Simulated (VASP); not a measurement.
# WS2 (R3m) in VASP: G0W0 quasiparticle levels with PBE

Aim: the G0W0 quasiparticle levels of WS2 with PBE.

All numbers are computed with VASP 6.6.1; they aren't measurements. Logs are shortened: lines on timing, memory, paths and dates and some standing lists are left out, and cuts for length are marked.

### 1 The cell of the first run

The structure is trigonal, space group R3m (No. 160). Conventional cell: a = 3.172 Å, b = 3.172 Å, c = 18.712 Å, α = 90.00°, β = 90.00°, γ = 120.00°. Within 3.2 Å of W (site symmetry 3m) lie 6 S at 2.41 Å and 6 W at 3.17 Å. S (site symmetry 3m) has 3 W at 2.41 Å and 7 S at 3.12 to 3.17 Å within 3.2 Å. S (site symmetry 3m) has 3 W at 2.41 Å and 7 S at 3.12 to 3.17 Å within 3.2 Å.

### 2 G0W0 quasiparticle levels, PBE

POSCAR

```
WS2
1.0
    1.5858867081      0.9156121178      6.2374760785
   -1.5858867081      0.9156121178      6.2374760785
    0.0000000000     -1.8312242356      6.2374760785
W S
1 2
Direct
    0.0006662241      0.0006662241      0.0006662241
    0.2505579549      0.2505579549      0.2505579549
    0.4174758210      0.4174758210      0.4174758210
```

INCAR.step1

```
SYSTEM = WS2
  PREC = Accurate
  ENCUT = 500
  EDIFF = 1E-8
  ISMEAR = 0
  SIGMA = 0.01
  LREAL = .FALSE.
  LASPH = .TRUE.
  NELM = 80
  ALGO = Normal
  LWAVE = .TRUE.
  LCHARG = .FALSE.
  GGA = PE
```

INCAR.step2

```
SYSTEM = WS2
  PREC = Accurate
  ENCUT = 500
  EDIFF = 1E-8
  ISMEAR = 0
  SIGMA = 0.01
  LREAL = .FALSE.
  LASPH = .TRUE.
  NELM = 1
  ALGO = Exact
  LWAVE = .TRUE.
  LCHARG = .FALSE.
  GGA = PE
  NBANDS = 73
  LOPTICS = .TRUE.
  ISTART = 1
```

INCAR.step3

```
SYSTEM = WS2
  PREC = Accurate
  ENCUT = 500
  EDIFF = 1E-8
  ISMEAR = 0
  SIGMA = 0.01
  LREAL = .FALSE.
  LASPH = .TRUE.
  ALGO = EVGW0
  LWAVE = .FALSE.
  LCHARG = .FALSE.
  GGA = PE
  NELMGW = 1
  NBANDS = 73
  ENCUTGW = 80.0
  NOMEGA = 48
  PRECFOCK = Fast
  ISTART = 1
  NBANDSGW = 21
```

KPOINTS

```
regular mesh
0
G
  4 4 4
  0 0 0
```

Potentials or basis: VASP PAW PBE potentials, release 64 (W_sv_GW, S_GW).

Command:

```sh
$ cat potpaw_PBE.64/W_sv_GW/POTCAR potpaw_PBE.64/S_GW/POTCAR > POTCAR
$ cp INCAR.step1 INCAR
$ mpirun -np 1 vasp_std > vasp.out
$ cp INCAR.step2 INCAR
$ mpirun -np 1 vasp_std > vasp.out
$ cp INCAR.step3 INCAR
$ mpirun -np 1 vasp_std > vasp.out
```

OUTCAR:

```text
SYSTEM = WS2
   PREC = Accurate
   ENCUT = 500
   EDIFF = 1E-8
   ISMEAR = 0
   LREAL = .FALSE.
   LASPH = .TRUE.
   GGA = PE
   NELMGW = 1
   ENCUTGW = 80.0
   PRECFOCK = Fast
   ISTART = 1

 ion  position               nearest neighbor table
   1  0.001  0.001  0.001-   2 2.41   2 2.41   2 2.41   3 2.41   3 2.41   3 2.41
   2  0.251  0.251  0.251-   1 2.41   1 2.41   1 2.41
   3  0.417  0.417  0.417-   1 2.41   1 2.41   1 2.41

  LATTYP: Found a trigonal (rhomboedric) cell.
 ALAT       =     6.5007299614
 COS(alpha) =     0.8809717463

  Lattice vectors:

 A1 = (   1.5858867081,   0.9156121178,   6.2374760785)
 A2 = (  -1.5858867081,   0.9156121178,   6.2374760785)
 A3 = (   0.0000000000,  -1.8312242356,   6.2374760785)

Analysis of symmetry for initial positions (statically):
=====================================================================
 Subroutine PRICEL returns:
 Original cell was already a primitive cell.

 Routine SETGRP: Setting up the symmetry group for a
 trigonal (rhombohedral) supercell.

 Subroutine GETGRP returns: Found  6 space group operations
 (whereof  6 operations were pure point group operations)
 out of a pool of 12 trial point group operations.

The static configuration has the point symmetry C_3v.

Analysis of symmetry for dynamics (positions and initial velocities):
=====================================================================
 Subroutine PRICEL returns:
 Original cell was already a primitive cell.

 Routine SETGRP: Setting up the symmetry group for a
 trigonal (rhombohedral) supercell.

 Subroutine GETGRP returns: Found  6 space group operations
 (whereof  6 operations were pure point group operations)
 out of a pool of 12 trial point group operations.

The dynamic configuration has the point symmetry C_3v.

 Subroutine INISYM returns: Found  6 space group operations
 (whereof  6 operations are pure point group operations),
 and found     1 'primitive' translations

----------------------------------------------------------------------------------------

                                     Primitive cell

  volume of cell :      54.3430

  direct lattice vectors                    reciprocal lattice vectors
     1.585886708  0.915612118  6.237476079     0.315281033  0.182027589  0.053440419
    -1.585886708  0.915612118  6.237476079    -0.315281033  0.182027589  0.053440419
     0.000000000 -1.831224236  6.237476079     0.000000000 -0.364055179  0.053440419
[... 46 lines left out ...]
  0.250000  0.250000 -0.000000      6.000000
  0.500000  0.250000 -0.000000     12.000000
 -0.250000  0.250000  0.000000      6.000000
  0.500000  0.500000 -0.000000      3.000000
  0.250000  0.250000  0.250000      2.000000
  0.500000  0.250000  0.250000      6.000000
 -0.250000  0.250000  0.250000      6.000000
  0.500000  0.500000  0.250000      6.000000
 -0.250000  0.500000  0.250000      6.000000
  0.500000  0.500000  0.500000      1.000000
   k-points           NKPTS =     13   k-points in BZ     NKDIM =     64   number of bands    NBANDS=     73
   number of dos      NEDOS =    301   number of ions     NIONS =      3
   total plane-waves  NPLWV = 110592
   dimension x,y,z NGX =    48 NGY =   48 NGZ =   48
   dimension x,y,z NGXF=    96 NGYF=   96 NGZF=   96
   ions per type =               1   2
   NGX,Y,Z   is equivalent  to a cutoff of  12.28, 12.28, 12.28 a.u.
   NGXF,Y,Z  is equivalent  to a cutoff of  24.55, 24.55, 24.55 a.u.
 SYSTEM =  WS2
   PREC   = accura    normal or accurate (medium, high low for compatibility)
   ISTART =      1    job   : 0-new  1-cont  2-samecut
   ICHARG =      0    charge: 1-file 2-atom 10-const
   ISPIN  =      1    spin polarized calculation?
   LNONCOLLINEAR =      F non collinear calculations
   LSORBIT =      F    spin-orbit coupling
   LASPH  =      T    aspherical Exc in radial PAW
   ENCUT  =  500.0 eV  36.75 Ry    6.06 a.u.  11.85 11.85 11.85*2*pi/ulx,y,z
   NELM   =     60;   NELMIN=  2; NELMDL=  0     # of ELM steps
   EDIFF  = 0.1E-07   stopping-criterion for ELM
   LREAL  =      F    real-space projection
   EDIFFG = 0.1E-06   stopping-criterion for IOM
   NSW    =      0    number of steps for IOM
   IBRION =     -1    ionic relax: 0-MD 1-quasi-New 2-CG
   NFREE  =      0    steps in history (QN), initial steepest desc. (CG)
   ISIF   =      0    stress and relaxation
   ISYM   =      3    0-nonsym 1-usesym 2-fastsym
   POTIM  = 0.5000    time-step for ionic-motion
   TEBEG  =    0.0;   TEEND  =   0.0 temperature during run
   PSTRESS=    0.0 pullay stress
   NELECT =      26.0000    total number of electrons
   NUPDOWN=      -1.0000    fix difference up-down
   EMIN   =  10.00;   EMAX   =-10.00  energy-range for DOS
   EFERMI =   0.00;   METHOD = LEGACY
   ISMEAR =     0;   SIGMA  =   0.01  broadening in eV -4-tet -1-fermi 0-gaus
   EFERMI_NEDOS =   21; number of points for ismear=-14 and -15
   IALGO  =     38    algorithm
   IMIX   =      4    mixing-type and parameters
     AMIX     =   0.40;   BMIX     =  1.00
     AMIX_MAG =   1.60;   BMIX_MAG =  1.00
  volume/ion in A,a.u.               =      18.11       122.24
  Fermi-wavevector in a.u.,A,eV,Ry     =   1.280417  2.419637 22.306302  1.639467
  Thomas-Fermi vector in A             =   2.412846
   LORBIT       =      0    0 simple, 1 ext, 2 COOP (PROOUT), +10 PAW based schemes
   GGA     = PE    functional components
   LHFCALC =     T    Hartree Fock is set to
   PRECFOCK=fast      Normal, Fast or Accurate (Low or Medium for compatibility)
   ENCUT4O =  -1.0   cutoff for four orbital integrals eV
   NKREDX  =     1    reduce k-point grid by
   NKREDY  =     1    reduce k-point grid by
   NKREDZ  =     1    reduce k-point grid by
   AEXX    =    1.0000 exact exchange contribution
   HFSCREEN=    0.0000 screening length (either q_TF or 0.3 A-1)
   HFSCREENC=   0.0000 screening length for correlation (either q_TF or 0.3 A-1)
   ENCUTFOCK=  -1.0 apply spherical cutoff to Coloumb kernel
   IVDW    =     0    specifies the selected vdW correction
   LEPSILON=     F    determine dielectric tensor
   LRPA    =     F    only Hartree local field effects (RPA)
   LRPAFORCE           =     F    calculate RPA forces
   ENCUTGW             =  80.0    cutoff for response function in eV
   ENCUTGWSOFT         =  64.0    soft cutoff for Coulomb kernel in GW response function in eV
   ENCUTLF             =  -1.0    cutoff for local field effects
   NELMGW              =     1    number of iterations in solving QP/BSE equation
   NELMHF              =     1    number of iterations in the inner HF iteration
   NKREDLFX            =     1    NKREDLFY  =   1   NKREDLFZ  =   1
 non-spin polarized calculation
 Gauss-broadening in eV      SIGMA  =   0.01
  energy-cutoff  :      500.00
  volume of cell :       54.34
 maximum number of plane-waves:      1389
  NGX = 28; NGY = 28; NGZ = 28
   NGX = 23   NGY = 23   NGZ = 23
 maximum number of plane-waves:        95
 NGX is ok and might be reduce to    24

 QP shifts <psi_nk| G(iteration)W_0 |psi_nk>: iteration 1
 for sc-GW calculations column KS-energies equals QP-energies in previous step
 and V_xc(KS)=  KS-energies - (<T + V_ion + V_H > + <T+V_H+V_ion>^1  + <V_x>^1)

 k-point   1 :       0.0000    0.0000    0.0000
  band No.  KS-energies  QP-energies   sigma(KS)   V_xc(KS)     V^pw_x(r,r')   Z            occupation Imag(sigma)

      1     -67.0457     -68.6955     -25.3527     -22.6450     -38.6909       0.6093       2.0000       2.7180
      2     -31.2946     -32.5105     -23.1434     -21.3832     -31.8987       0.6907       2.0000       1.6143
      3     -31.1354     -32.2863     -23.2134     -21.5412     -31.7856       0.6883       2.0000       1.3425
      4     -31.1354     -32.2863     -23.2134     -21.5412     -31.7856       0.6883       2.0000       1.3425
      5      -7.9979      -8.4635     -14.0494     -13.4094     -21.7598       0.7275       2.0000       2.0176
      6      -6.0566      -6.4769     -14.5264     -13.9454     -21.6237       0.7233       2.0000       1.6182
[... 313 lines left out ...]
     20      17.2247      17.7309      -9.0597      -9.6846      -4.4693       0.8100       0.0000      -0.5196
     21      17.2822      18.3683     -10.6461     -11.9930      -5.7179       0.8064       0.0000      -0.6468
```

OUTCAR.step2:

```text
SYSTEM = WS2
   PREC = Accurate
   ENCUT = 500
   EDIFF = 1E-8
[... 911 lines left out ...]
  --------------------------------------------------------------------------------------------------------------
     0.00000    12.17152    12.17152     8.87117     0.00000    -0.00000    -0.00000
     1.54889    14.31384    14.31384     9.57289     0.00000    -0.00000    -0.00000
     3.09779     9.93341     9.93341    12.55422     0.00000     0.00000    -0.00000
     4.64668    -1.46656    -1.46656    12.42076    -0.00000    -0.00000    -0.00000
     6.19558    -1.51877    -1.51877    -3.87088     0.00000     0.00000    -0.00000
     7.74447    -3.65791    -3.65791     3.70844     0.00000    -0.00000     0.00000
[... 92 lines left out ...]
   151.79167     0.97363     0.97363     0.97312    -0.00000     0.00000     0.00000
   153.34056     0.97418     0.97418     0.97368    -0.00000     0.00000     0.00000
```

Run time: 33 min. Hardware: 1 thread of AMD EPYC 7R13, shared host; peak memory 0.69 GiB.

What came out:

```
Quasiparticle gap                                   : 1.99 eV
Least direct quasiparticle gap                      : 3.08 eV
Band gap of the starting levels on the mesh         : 1.40 eV
Least direct gap of the starting levels on the mesh : 2.29 eV
```

Caveat: the k points lie up to 0.58 Å⁻¹ apart; screening cutoff and mesh are small and nothing is extrapolated, so the quasiparticle values aren't converged; spin-orbit coupling is left out, which moves the levels of the heavy elements.

A second look at the settings:

There is a warning in the output of the VASP run above:

```
Automatic setting of frequency mesh for GW failed. Frequency mesh
properly not suitable for determining QP energies. Consider
increasing number of kpoints.
```

The frequency grid, with NOMEGA = 48 and OMEGAMAX left to VASP, is too coarse for a Kohn–Sham gap of 1.40 eV. By default VASP stretches the grid to reach the deepest valence level, and W_sv_GW holds deep semicore states, so few points are left for the transitions near the gap. The warning speaks of k-points, but it appears when OMEGAMAX/NOMEGA is more than about half the Kohn–Sham gap, and a denser frequency grid ends it on the same k mesh.

The run was repeated with these lines in the INCAR, and nothing else changed:

```
NOMEGA = 96
OMEGAMAX = 30
```

The warning no longer appears. A third run, with NOMEGA = 192, tests whether that is enough.

|  | first run | second run | third run |
| --- | --- | --- | --- |
| quasiparticle gap (eV) | 1.99 | 1.83 | 1.83 |
| least direct quasiparticle gap (eV) | 3.08 | 2.90 | 2.89 |

The coarse grid made the gap 0.16 eV too wide. Refining further doesn't move it, so about 1.83 eV is the value to keep from these settings. The k mesh, the bands and the response cutoff are unchanged, so this says nothing about their convergence.

All runs used VASP 6.6.1, the later ones in a build with local bug fixes that don't change this comparison. The second took 13 min on one core of an Intel Xeon 6975P-C, on a shared host.
